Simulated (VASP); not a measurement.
# SrP2Pb2 with PBE + D3(BJ): from relaxation to properties, part 4 of 5

What structure does SrP2Pb2 take at this level, and what are its properties? The cell is invented: it takes the structure of a Materials Project entry for EuCd2P2 (space group 164 there), with some of its atoms replaced by other elements, volume scaled by an estimate. It may not be a known or stable phase. Left out of this account: at least 7 further runs (self-consistent run: it repeats an earlier run and gave the same numbers).

VASP 6.6.1; PBE with D3(BJ); plane waves and PAW (Pb_d, Sr_sv, P); invented cell.

So far, gap on the k-mesh (eV): step 2 (rough relaxation of the start cell) 0.128; step 3 (relaxing cell and atoms (PBE + D3(BJ))) 0.191; step 4 (single point with fields (PBE + D3(BJ))) 0.191; step 6 (total and projected DOS (PBE + D3(BJ))) 0.192.

The structure was built from a prototype and need not be the compound's stable phase.

**8. Volume scan with PBE + D3(BJ) (run 2)**

Input file INCAR:

```
SYSTEM = SrP2Pb2
PREC = Accurate
ENCUT = 400
EDIFF = 1E-06
NELM = 100
ISMEAR = -1
SIGMA = 0.05
LREAL = .FALSE.
ALGO = Normal
GGA = PE
IVDW = 12
NBANDS = 30
LORBIT = 11
LWAVE = .FALSE.
LCHARG = .FALSE.
KPAR = 2
ISIF = 2
```

Input file POSCAR:

```
SrP2Pb2
1.0
    4.0741915999      0.0000000000      0.0000000000
   -2.0370958000      3.5283538421      0.0000000000
    0.0000000000      0.0000000000      9.4814594486
Pb Sr P
2 1 2
Direct
    0.6666666700      0.3333333300      0.3446614700
    0.3333333300      0.6666666700      0.6553385300
    0.0000000000      0.0000000000      0.0000000000
    0.6666666700      0.3333333300      0.8044597831
    0.3333333300      0.6666666700      0.1955402169
```

Input file KPOINTS:

```
Automatic mesh
0
Gamma
6 6 3
0 0 0
```

The projector-augmented-wave data sets are Pb_d, Sr_sv and P (PBE family, release 64).

The run is started by

```bash
$ mpirun -np 2 vasp_std
```

Log:

```text
[... set-up lines as in an earlier step ...]
 entering main loop
       N       E                     dE             d eps       ncg     rms          rms(c)
DAV:   1     0.438107233014E+03    0.43811E+03   -0.19386E+04  1020   0.138E+03
DAV:   2     0.217861462123E+02   -0.41632E+03   -0.40090E+03  1056   0.388E+02
DAV:   3    -0.215677700256E+02   -0.43354E+02   -0.41741E+02  1432   0.142E+02
DAV:   4    -0.234965015865E+02   -0.19287E+01   -0.19204E+01  1576   0.301E+01
DAV:   5    -0.236070235541E+02   -0.11052E+00   -0.11045E+00  1576   0.553E+00    0.237E+01
DAV:   6    -0.218275305410E+02    0.17795E+01   -0.37441E+00  1450   0.128E+01    0.113E+01
DAV:   7    -0.218904521513E+02   -0.62922E-01   -0.11794E+00  1336   0.448E+00    0.338E+00
DAV:   8    -0.218809234659E+02    0.95287E-02   -0.91669E-02  1450   0.351E+00    0.101E+00
DAV:   9    -0.218813512932E+02   -0.42783E-03   -0.21479E-02  1328   0.886E-01    0.203E-01
DAV:  10    -0.218816914951E+02   -0.34020E-03   -0.17748E-03  1578   0.286E-01    0.109E-01
DAV:  11    -0.218819491659E+02   -0.25767E-03   -0.43848E-04  1546   0.146E-01    0.535E-02
DAV:  12    -0.218819763242E+02   -0.27158E-04   -0.67687E-05  1366   0.562E-02    0.297E-02
DAV:  13    -0.218819866996E+02   -0.10375E-04   -0.15394E-05  1310   0.206E-02    0.772E-03
DAV:  14    -0.218819871630E+02   -0.46341E-06   -0.29552E-06   944   0.105E-02
   1 F= -.23672571E+02 E0= -.23671493E+02  d E =-.215509E-02
```

The job ended after 35 s (2 MPI ranks of AMD EPYC 7R43, shared host; peak memory 0.41 GiB; 68 s of CPU time).

OUTCAR, selected parts (step 8):

```text
   ENCUT  =  400.0 eV  29.40 Ry    5.42 a.u.   6.64  6.64 15.46*2*pi/ulx,y,z

   NELECT =      48.0000    total number of electrons

 E-fermi :   5.7875

 k-point     1 :       0.0000    0.0000    0.0000
  band No.  band energies     occupation
    ...
     20       4.0821      2.00000
     21       4.0821      2.00000
     22       4.7087      2.00000
     23       4.7087      2.00000
     24       5.7739      1.13521
     25       6.0075      0.02423
     26       7.8268      0.00000
     27       7.8268      0.00000
     28       8.2051      0.00000
     29       8.8402      0.00000
    ...

 Edisp (eV)   -1.79058

  Total       1.85098     1.85098     1.83895    -0.00000     0.00000    -0.00000
  in kB      21.75821    21.75821    21.61680    -0.00000     0.00000    -0.00000
  external pressure =       21.71 kB  Pullay stress =        0.00 kB

 POSITION                                       TOTAL-FORCE (eV/Angst)
 -----------------------------------------------------------------------------------
      2.03710      1.17612      3.26789        -0.000000      0.000000      0.246446
     -0.00000      2.35224      6.21357         0.000000     -0.000000     -0.246446
      0.00000      0.00000      0.00000         0.000000      0.000000      0.000000
      2.03710      1.17612      7.62745         0.000000     -0.000000      0.097306
     -0.00000      2.35224      1.85401        -0.000000      0.000000     -0.097306
 -----------------------------------------------------------------------------------
    total drift:                                0.000000     -0.000000      0.000000

  FREE ENERGIE OF THE ION-ELECTRON SYSTEM (eV)
  ---------------------------------------------------
  free  energy   TOTEN  =       -23.6725707992 eV

  energy  without entropy=      -23.6704157098  energy(sigma->0) =      -23.67149325

[... 4 parts as in an earlier step ...]

[... 12 further parts left out ...]
```

Numbers from this step:

- free energy (TOTEN): -23.67 eV
- energy at zero smearing: -23.67 eV
- Fermi energy: 5.787 eV
- pressure: 2.171 GPa
- conduction bottom at k: 0.3333, 0, 0.3333
- gap on the k-mesh: 0.1445 eV
- least direct gap on the k-mesh: 0.2336 eV

Force by atom:

| atom | x (eV/Å) | y (eV/Å) | z (eV/Å) | size |
| --- | --- | --- | --- | --- |
| Pb1 | 0.000 | 0.000 | 0.246 | 0.246 |
| Pb2 | 0.000 | 0.000 | -0.246 | 0.246 |
| Sr3 | 0.000 | 0.000 | 0.000 | 0.000 |
| P4 | 0.000 | 0.000 | 0.097 | 0.097 |
| P5 | 0.000 | 0.000 | -0.097 | 0.097 |

The pressure falls from 3.45 to 2.17 GPa.

The run ends at a pressure of 2.17 GPa, with forces up to 0.25 eV/Å.

**9. Volume scan with PBE + D3(BJ) (run 3)**

INCAR is that of step 8.

POSCAR, as its differences from that of step 8:

```diff
@@ -2,5 +2,5 @@
 1.0
-    4.0741915999      0.0000000000      0.0000000000
-   -2.0370958000      3.5283538421      0.0000000000
-    0.0000000000      0.0000000000      9.4814594486
+    4.1022903610      0.0000000000      0.0000000000
+   -2.0511451805      3.5526880859      0.0000000000
+    0.0000000000      0.0000000000      9.5468508905
 Pb Sr P
```

KPOINTS is that of step 8.

The run is started by

```bash
$ mpirun -np 2 vasp_std
```

Log:

```text
[... set-up lines as in an earlier step ...]
 entering main loop
       N       E                     dE             d eps       ncg     rms          rms(c)
DAV:   1     0.437447684468E+03    0.43745E+03   -0.19307E+04  1020   0.137E+03
DAV:   2     0.210478995964E+02   -0.41640E+03   -0.40041E+03  1074   0.388E+02
DAV:   3    -0.217153394086E+02   -0.42763E+02   -0.41402E+02  1394   0.142E+02
DAV:   4    -0.235682154148E+02   -0.18529E+01   -0.18469E+01  1640   0.300E+01
[...]
DAV:  12    -0.219484487519E+02   -0.31373E-04   -0.70228E-05  1388   0.533E-02    0.307E-02
DAV:  13    -0.219484604916E+02   -0.11740E-04   -0.17954E-05  1286   0.211E-02    0.783E-03
DAV:  14    -0.219484606595E+02   -0.16787E-06   -0.33348E-06   980   0.112E-02
   1 F= -.23701712E+02 E0= -.23700732E+02  d E =-.195928E-02
```

Wall time 42 s (2 MPI ranks); peak memory 0.41 GiB; 82 s of CPU time.

OUTCAR, selected parts (step 9):

```text
 Edisp (eV)   -1.75325

  Total       0.89052     0.89052     0.88838    -0.00000     0.00000    -0.00000
  in kB      10.25443    10.25443    10.22973    -0.00000     0.00000    -0.00000
  external pressure =       10.25 kB  Pullay stress =        0.00 kB

 POSITION                                       TOTAL-FORCE (eV/Angst)
 -----------------------------------------------------------------------------------
      2.05115      1.18423      3.29043        -0.000000      0.000000      0.114013
     -0.00000      2.36846      6.25642         0.000000     -0.000000     -0.114013
      0.00000      0.00000      0.00000         0.000000      0.000000      0.000000
      2.05115      1.18423      7.68006        -0.000000      0.000000      0.043518
     -0.00000      2.36846      1.86679         0.000000     -0.000000     -0.043518
 -----------------------------------------------------------------------------------
    total drift:                                0.000000     -0.000000      0.000000

  FREE ENERGIE OF THE ION-ELECTRON SYSTEM (eV)
  ---------------------------------------------------
  free  energy   TOTEN  =       -23.7017116867 eV

  energy  without entropy=      -23.6997524095  energy(sigma->0) =      -23.70073205

[... 1 part as in an earlier step ...]

[... 2 further parts left out ...]
[key lines of the parts left out:]
E-fermi :   5.5719
```

The pressure falls from 2.17 to 1.02 GPa.

The run ends at a pressure of 1.02 GPa, with forces up to 0.11 eV/Å.

**10. Volume scan with PBE + D3(BJ) (run 4)**

INCAR is that of step 9.

POSCAR, as its differences from that of step 9:

```diff
@@ -2,5 +2,5 @@
 1.0
-    4.1022903610      0.0000000000      0.0000000000
-   -2.0511451805      3.5526880859      0.0000000000
-    0.0000000000      0.0000000000      9.5468508905
+    4.1300093799      0.0000000000      0.0000000000
+   -2.0650046900      3.5766934633      0.0000000000
+    0.0000000000      0.0000000000      9.6113585965
 Pb Sr P
```

KPOINTS is that of step 9.

The run is started by

```bash
$ mpirun -np 2 vasp_std
```

Log:

```text
[... set-up lines as in an earlier step ...]
 entering main loop
       N       E                     dE             d eps       ncg     rms          rms(c)
[... 3 cycles as in an earlier step ...]
DAV:   4    -0.235863354546E+02   -0.19834E+01   -0.19744E+01  1650   0.311E+01
DAV:   5    -0.237037147722E+02   -0.11738E+00   -0.11729E+00  1514   0.528E+00    0.220E+01
DAV:   6    -0.219311494358E+02    0.17726E+01   -0.37498E+00  1458   0.122E+01    0.106E+01
DAV:   7    -0.220013547293E+02   -0.70205E-01   -0.11390E+00  1330   0.402E+00    0.321E+00
[...]
DAV:  12    -0.219939722736E+02   -0.40623E-04   -0.72876E-05  1416   0.503E-02    0.289E-02
DAV:  13    -0.219939835107E+02   -0.11237E-04   -0.15131E-05  1214   0.189E-02    0.769E-03
DAV:  14    -0.219939842066E+02   -0.69592E-06   -0.31107E-06  1002   0.103E-02
   1 F= -.23711482E+02 E0= -.23710584E+02  d E =-.179555E-02
```

Wall time 38 s (2 MPI ranks); peak memory 0.39 GiB; 74 s of CPU time.

From OUTCAR (step 10):

```text
 Edisp (eV)   -1.71750

 POSITION                                       TOTAL-FORCE (eV/Angst)
 -----------------------------------------------------------------------------------
      2.06500      1.19223      3.31266         0.000000     -0.000000     -0.009523
     -0.00000      2.38446      6.29869        -0.000000      0.000000      0.009523
      0.00000      0.00000      0.00000        -0.000000      0.000000      0.000000
      2.06500      1.19223      7.73195         0.000000     -0.000000     -0.006588
     -0.00000      2.38446      1.87941        -0.000000      0.000000      0.006588
 -----------------------------------------------------------------------------------
    total drift:                                0.000000     -0.000000      0.000000

  FREE ENERGIE OF THE ION-ELECTRON SYSTEM (eV)
  ---------------------------------------------------
  free  energy   TOTEN  =       -23.7114818617 eV

[... 4 parts as in an earlier step ...]

[... 1 further part left out ...]
[key lines of the parts left out:]
E-fermi :   5.3640
```

The pressure falls from 1.02 to -0.01 GPa.

The run ends at a pressure of -0.01 GPa, with forces up to 0.0095 eV/Å.

**11. Volume scan with PBE + D3(BJ) (run 5)**

INCAR is that of step 10.

POSCAR, as its differences from that of step 10:

```diff
@@ -2,5 +2,5 @@
 1.0
-    4.1300093799      0.0000000000      0.0000000000
-   -2.0650046900      3.5766934633      0.0000000000
-    0.0000000000      0.0000000000      9.6113585965
+    4.1573612325      0.0000000000      0.0000000000
+   -2.0786806163      3.6003808653      0.0000000000
+    0.0000000000      0.0000000000      9.6750118330
 Pb Sr P
```

KPOINTS is that of step 10.

The run is started by

```bash
$ mpirun -np 2 vasp_std
```

Log:

```text
[... set-up lines as in an earlier step ...]
 entering main loop
       N       E                     dE             d eps       ncg     rms          rms(c)
DAV:   1     0.432671278555E+03    0.43267E+03   -0.19078E+04  1020   0.135E+03
DAV:   2     0.211863138661E+02   -0.41148E+03   -0.39643E+03  1068   0.381E+02
DAV:   3    -0.214911615079E+02   -0.42677E+02   -0.41235E+02  1360   0.141E+02
DAV:   4    -0.236168375102E+02   -0.21257E+01   -0.21176E+01  1680   0.316E+01
[...]
DAV:  12    -0.220206416221E+02   -0.54927E-04   -0.79579E-05  1366   0.501E-02    0.274E-02
DAV:  13    -0.220206533305E+02   -0.11708E-04   -0.16836E-05  1214   0.205E-02    0.650E-03
DAV:  14    -0.220206541023E+02   -0.77178E-06   -0.34004E-06   986   0.875E-03
   1 F= -.23703882E+02 E0= -.23703051E+02  d E =-.166270E-02
```

Elapsed: 42 s, on 2 MPI ranks; peak memory 0.4 GiB.

OUTCAR, selected parts (step 11):

```text
 Edisp (eV)   -1.68323

  Total      -0.85029    -0.85029    -0.85084     0.00000     0.00000     0.00000
  in kB      -9.40714    -9.40715    -9.41330     0.00000     0.00000     0.00000
  external pressure =       -9.41 kB  Pullay stress =        0.00 kB

 POSITION                                       TOTAL-FORCE (eV/Angst)
 -----------------------------------------------------------------------------------
      2.07868      1.20013      3.33460         0.000000      0.000000     -0.125273
     -0.00000      2.40025      6.34041        -0.000000      0.000000      0.125273
      0.00000      0.00000      0.00000        -0.000000      0.000000      0.000000
      2.07868      1.20013      7.78316         0.000000      0.000000     -0.053105
     -0.00000      2.40025      1.89185         0.000000      0.000000      0.053105
 -----------------------------------------------------------------------------------
    total drift:                                0.000000     -0.000000      0.000000

  FREE ENERGIE OF THE ION-ELECTRON SYSTEM (eV)
  ---------------------------------------------------
  free  energy   TOTEN  =       -23.7038823845 eV

  energy  without entropy=      -23.7022196871  energy(sigma->0) =      -23.70305104

[... 1 part as in an earlier step ...]

[... 2 further parts left out ...]
[key lines of the parts left out:]
E-fermi :   5.1629
```

The pressure falls from -0.01 to -0.94 GPa.

The run ends at a pressure of -0.94 GPa, with forces up to 0.13 eV/Å.

**12. Volume scan with PBE + D3(BJ) (run 6)**

INCAR is that of step 11.

POSCAR, as its differences from that of step 11:

```diff
@@ -2,5 +2,5 @@
 1.0
-    4.1573612325      0.0000000000      0.0000000000
-   -2.0786806163      3.6003808653      0.0000000000
-    0.0000000000      0.0000000000      9.6750118330
+    4.1843578411      0.0000000000      0.0000000000
+   -2.0921789206      3.6237606169      0.0000000000
+    0.0000000000      0.0000000000      9.7378383455
 Pb Sr P
```

KPOINTS is that of step 11.

The run is started by

```bash
$ mpirun -np 2 vasp_std
```

Log:

```text
[... set-up lines as in an earlier step ...]
 entering main loop
       N       E                     dE             d eps       ncg     rms          rms(c)
DAV:   1     0.430355335426E+03    0.43036E+03   -0.19310E+04  1020   0.135E+03
DAV:   2     0.207202528933E+02   -0.40964E+03   -0.39472E+03  1062   0.382E+02
DAV:   3    -0.216638652121E+02   -0.42384E+02   -0.40985E+02  1392   0.140E+02
DAV:   4    -0.236139376369E+02   -0.19501E+01   -0.19442E+01  1618   0.310E+01
[...]
DAV:  13    -0.220302047418E+02   -0.11439E-04   -0.15627E-05  1170   0.202E-02    0.595E-03
DAV:  14    -0.220302057811E+02   -0.10393E-05   -0.36421E-06  1012   0.991E-03    0.217E-03
DAV:  15    -0.220302061270E+02   -0.34592E-06   -0.53803E-07   774   0.606E-03
   1 F= -.23680561E+02 E0= -.23679783E+02  d E =-.155557E-02
```

Elapsed: 46 s, on 2 MPI ranks; peak memory 0.42 GiB; 91 s of CPU time.

OUTCAR, selected parts (step 12):

```text
 Edisp (eV)   -1.65036

  Total      -1.64361    -1.64361    -1.64658     0.00000    -0.00000    -0.00000
  in kB     -17.83436   -17.83436   -17.86660     0.00000    -0.00000    -0.00000
  external pressure =      -17.85 kB  Pullay stress =        0.00 kB

 POSITION                                       TOTAL-FORCE (eV/Angst)
 -----------------------------------------------------------------------------------
      2.09218      1.20792      3.35626         0.000000      0.000000     -0.234247
     -0.00000      2.41584      6.38158        -0.000000     -0.000000      0.234247
      0.00000      0.00000      0.00000        -0.000000      0.000000      0.000000
      2.09218      1.20792      7.83370         0.000000      0.000000     -0.096380
     -0.00000      2.41584      1.90414        -0.000000      0.000000      0.096380
 -----------------------------------------------------------------------------------
    total drift:                                0.000000     -0.000000      0.000000

  FREE ENERGIE OF THE ION-ELECTRON SYSTEM (eV)
  ---------------------------------------------------
  free  energy   TOTEN  =       -23.6805611374 eV

  energy  without entropy=      -23.6790055689  energy(sigma->0) =      -23.67978335

[... 1 part as in an earlier step ...]

[... 2 further parts left out ...]
[key lines of the parts left out:]
E-fermi :   4.9678
```

The pressure falls from -0.94 to -1.78 GPa.

The run ends at a pressure of -1.78 GPa, with forces up to 0.23 eV/Å.

(Part 4 of 5 ends here.)

[Lines on the potential files, build, host, timing and source positions are cut from VASP's logs without a mark.]

[Logs are printed without paths, hosts, clocks, repeated set-up lines and the standing remarks that a program may print on its own settings, such as how far it seeks lower states.]

[Hosts, paths, dates, database ids (printed as entryN), source tags and the programs' standing remarks are cut or masked in the printed files.]

[In band tables of VASP the shares of atoms and orbitals are scaled to a sum of 1 inside the atoms' spheres.]
